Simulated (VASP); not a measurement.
Runs of VASP 6.6.1 on MgSiN. The structure is that of space group P-6m2 (No. 187), or close to it. The cells are those of the table. 

```tsv
task	potentials or basis	cell	k mesh	cutoff (eV)	second run	gap on the mesh (eV)	pressure (GPa)	relaxed volume (Å³/atom)
single point	VASP PAW PBE potentials, release 64 (Mg, Si, N)	a = 3.388, b = 3.388, c = 3.460 Å, angles 90.0, 90.0, 120.0°, 3 atoms	6 × 6 × 6	520	-	none	68.7	-
single point	VASP PAW PBE potentials, release 64 (Mg, Si, N)	a = 4.311, b = 4.311, c = 2.752 Å, angles 90.0, 90.0, 120.0°, 3 atoms	6 × 6 × 6	520	-	none	(b)	-
single point	VASP PAW PBE potentials, release 64 (Mg, Si, N)	a = 4.381, b = 4.381, c = 2.624 Å, angles 90.0, 90.0, 120.0°, 3 atoms	12 × 12 × 16	520	-	none	-0.1	-
relaxation of cell and atoms	VASP PAW PBE potentials, release 64 (Mg_sv, Si, N)	relaxed from a = 3.388, b = 3.388, c = 3.460 Å, angles 90.0, 90.0, 120.0°, 3 atoms	6 × 6 × 6	600	valence_matched	none	0.2	13.44
relaxation of cell and atoms	VASP PAW PBE potentials, release 64 (Mg, Si, N)	relaxed from a = 3.388, b = 3.388, c = 3.460 Å, angles 90.0, 90.0, 120.0°, 3 atoms	6 × 6 × 6	600	-	none	0.0	(a)
relaxation of cell and atoms	VASP PAW PBE potentials, release 64 (Mg, Si, N)	relaxed from a = 4.311, b = 4.311, c = 2.752 Å, angles 90.0, 90.0, 120.0°, 3 atoms	12 × 12 × 16	600	-	none	0.0	14.51
```

Alike in all rows: level PBE; no spin polarisation; smearing gaussian 0.1 eV.

Task: Estimate the missing entries.

Result: (a) 14.52; (b) -0.3.

Caveats: some runs use coarse meshes; the volume moved by over 15 % at a fixed basis, so the end points are rough (some runs); the cutoff is under 1.25 times the usual one of these potentials, so pressure, stress and relaxed cells hold a basis-set (Pulay) error (some runs).

A gap of «none» marks levels without a gap at the run's occupations.

The runs don't all hold the same shells in valence.

Refining the calculation:

A setting needs another look in one of the VASP runs behind these results (MgSiN, PBE, 6×6×6 mesh, Mg_sv). ENCUT = 600 eV leaves little margin over the default cutoff (ENMAX) of the Mg_sv potential. An incomplete basis shows most in the stress, where it acts as a false pressure (Pulay stress), and so also in a relaxed cell. The usual choice for stresses is about 1.3 times the largest ENMAX.

So the calculation was run again with this line in the INCAR, and nothing else changed:

```
ENCUT = 650
```

|  | first run | second run |
| --- | --- | --- |
| relaxed volume per atom (Å³) | 13.44 | 13.88 |
| relaxed length of the first cell vector (Å) | 4.126 | 4.190 |

With the change the relaxed volume per atom grows by 0.44 Å³ (3.3 %). As far as this setting goes, the second run's values are the better ones. But the second run ends far from its input cell, whose plane waves it kept, so it should be relaxed again from there. The other settings and the input cell are as before, and weren't tested.

Both runs used VASP 6.6.1, the later one in a build with local bug fixes that don't change this comparison. The second took 114 s on one core of an Intel Xeon 6975P-C, on a shared host.

The runs were launched with `mpirun -np 1 vasp_std > vasp.out`.
